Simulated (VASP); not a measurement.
Here is a VASP 6.6.1 calculation.

The input INCAR:

```
SYSTEM = MgO
PREC = Accurate
ENCUT = 600
EDIFF = 1E-6
ISMEAR = 0
SIGMA = 0.02
LREAL = .False.
LASPH = .True.
NELM = 120
ALGO = Normal
ISIF = 2
LWAVE = .False.
LCHARG = .False.
NBANDS = 24
GGA_COMPAT = .False.
```

KPOINTS

```
regular mesh
0
Gamma
  9 9 6
  0 0 0
```

POSCAR

```
MgO
1.0
    3.3008543351      0.0000000000      0.0000000000
   -1.6504271676      2.8586237084      0.0000000000
    0.0000000000      0.0000000000      5.0282053079
Mg O
2 2
Direct
    0.3333333333      0.6666666667      0.4912900085
    0.6666666667      0.3333333333     -0.0087099915
    0.6666666667      0.3333333333      0.3877199915
    0.3333333333      0.6666666667      0.8877199915
```

Potentials or basis: VASP PAW LDA potentials, release 64 (Mg_sv, O).

Command:

```sh
$ cat potpaw_LDA.64/Mg_sv/POTCAR potpaw_LDA.64/O/POTCAR > POTCAR
$ mpirun -np 1 vasp_std > vasp.out
```

**Question.** What does it give for the band gap on the k mesh?

**Answer.** 3.39 eV, direct.

**Question.** What does it give for the pressure?

**Answer.** -4.3 GPa.

**Question.** What does it give for the largest force?

**Answer.** 0.020 eV/Å.

Forces in eV/Å, atoms in the order of the input:
```
Mg   0.000  0.000  0.020
Mg   0.000  0.000  0.020
O    0.000  0.000 -0.020
O    0.000  0.000 -0.020
```

Caveat: the cutoff is under 1.25 times the usual one of these potentials, so pressure, stress and relaxed cells hold a basis-set (Pulay) error. As with any semilocal functional, this LDA gap is likely too small.

A second look at the settings:

There is a fault in the input of the VASP run above. ENCUT = 600 eV leaves little margin over the default cutoff (ENMAX) of the Mg_sv potential. An incomplete basis shows most in the stress, where it acts as a false pressure (Pulay stress), and so also in a relaxed cell. The usual choice for stresses is about 1.3 times the largest ENMAX.

So the calculation was run again with this line in the INCAR, all else as before:

```
ENCUT = 650
```

|  | first run | second run |
| --- | --- | --- |
| pressure (GPa) | -4.34 | -4.65 |
| gap on the k mesh (eV) | 3.39 | 3.39 |
| largest force on an atom (eV/Å) | 0.020 | 0.018 |

With the change the pressure falls by 0.31 GPa. As far as this setting goes, the second run's values are the better ones. The other settings and the input cell are as before, and weren't tested.

Both runs used VASP 6.6.1, the later one in a build with local bug fixes that don't change this comparison. The second took 33 s on one core of an Intel Xeon 6975P-C, on a shared host.
